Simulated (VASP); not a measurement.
Wanted: the native input for a VASP 6.6.1 run.

* Task: single point
* Functional: PBE
* Potentials or basis: VASP PAW PBE potentials, release 64 (Mg_sv, Re_sv_GW)
* Cutoff: 600 eV
* k mesh: 6 × 6 × 6
* Occupations: gaussian, width 0.1 eV
* Spin: no spin polarisation
* Dipole correction: no
* Further INCAR settings: ALGO = Normal; EDIFF = 1e-06; NBANDS = 24

The structure of Mg2Re lies in POSCAR:

```
Mg2Re
1.0
   -2.0241907071      2.0241907071      3.3198809027
    2.0241907071     -2.0241907071      3.3198809027
    2.0241907071      2.0241907071     -3.3198809027
Mg Re
2 1
Direct
    0.5930000000      0.5930000000      0.0000000000
    0.4070000000      0.4070000000      0.0000000000
    0.0000000000      0.0000000000      0.0000000000
```

The input as run:

INCAR

```
SYSTEM = Mg2Re
ALGO = Normal
EDIFF = 1E-6
ENCUT = 600
GGA = PE
GGA_COMPAT = .FALSE.
ISIF = 2
ISMEAR = 0
LASPH = .TRUE.
LCHARG = .TRUE.
LELF = .TRUE.
LREAL = .FALSE.
LVHAR = .TRUE.
LWAVE = .FALSE.
NBANDS = 24
NELM = 120
PREC = Accurate
SIGMA = 0.1
```

KPOINTS

```
k-points
0
G
  6 6 6
  0 0 0
```

Potentials or basis: VASP PAW PBE potentials, release 64 (Mg_sv, Re_sv_GW).

Launch:

```sh
$ cat potpaw_PBE.64/Mg_sv/POTCAR potpaw_PBE.64/Re_sv_GW/POTCAR > POTCAR
$ mpirun -np 1 vasp_std > vasp.out
```

Results of the run:

| Item | Value |
| --- | --- |
| Pressure | 57.9 GPa |
| Largest force | 59.390 eV/Å |

Caveat: the k points lie up to 0.37 Å⁻¹ apart; the cutoff is under 1.25 times the usual one of these potentials, so pressure, stress and relaxed cells hold a basis-set (Pulay) error; forces of over 1 eV/Å act on the atoms, so gaps and moduli don't describe the material at rest.

Run time: 22 s on 1 thread of Intel(R) Xeon(R) 6975P-C (Granite Rapids), on a shared host, peak memory 0.23 GiB.

A second look at the settings:

A setting needs another look in the VASP run above. ENCUT = 600 eV leaves little margin over the default cutoff (ENMAX) of the Mg_sv potential. An incomplete basis shows most in the stress, where it acts as a false pressure (Pulay stress), and so also in a relaxed cell. The usual choice for stresses is about 1.3 times the largest ENMAX.

So the calculation was run again with this line in the INCAR, all else as before:

```
ENCUT = 650
```

|  | first run | second run |
| --- | --- | --- |
| pressure (GPa) | 57.93 | 57.72 |
| largest force on an atom (eV/Å) | 59.390 | 59.376 |

With the change the pressure falls by 0.21 GPa. As far as this setting goes, the second run's values are the better ones. The other settings and the input cell are as before, and weren't tested.

Both runs used VASP 6.6.1, the later one in a build with local bug fixes that don't change this comparison. The second took 66 s on one core of an Intel Xeon Platinum 8375C, on a shared host.
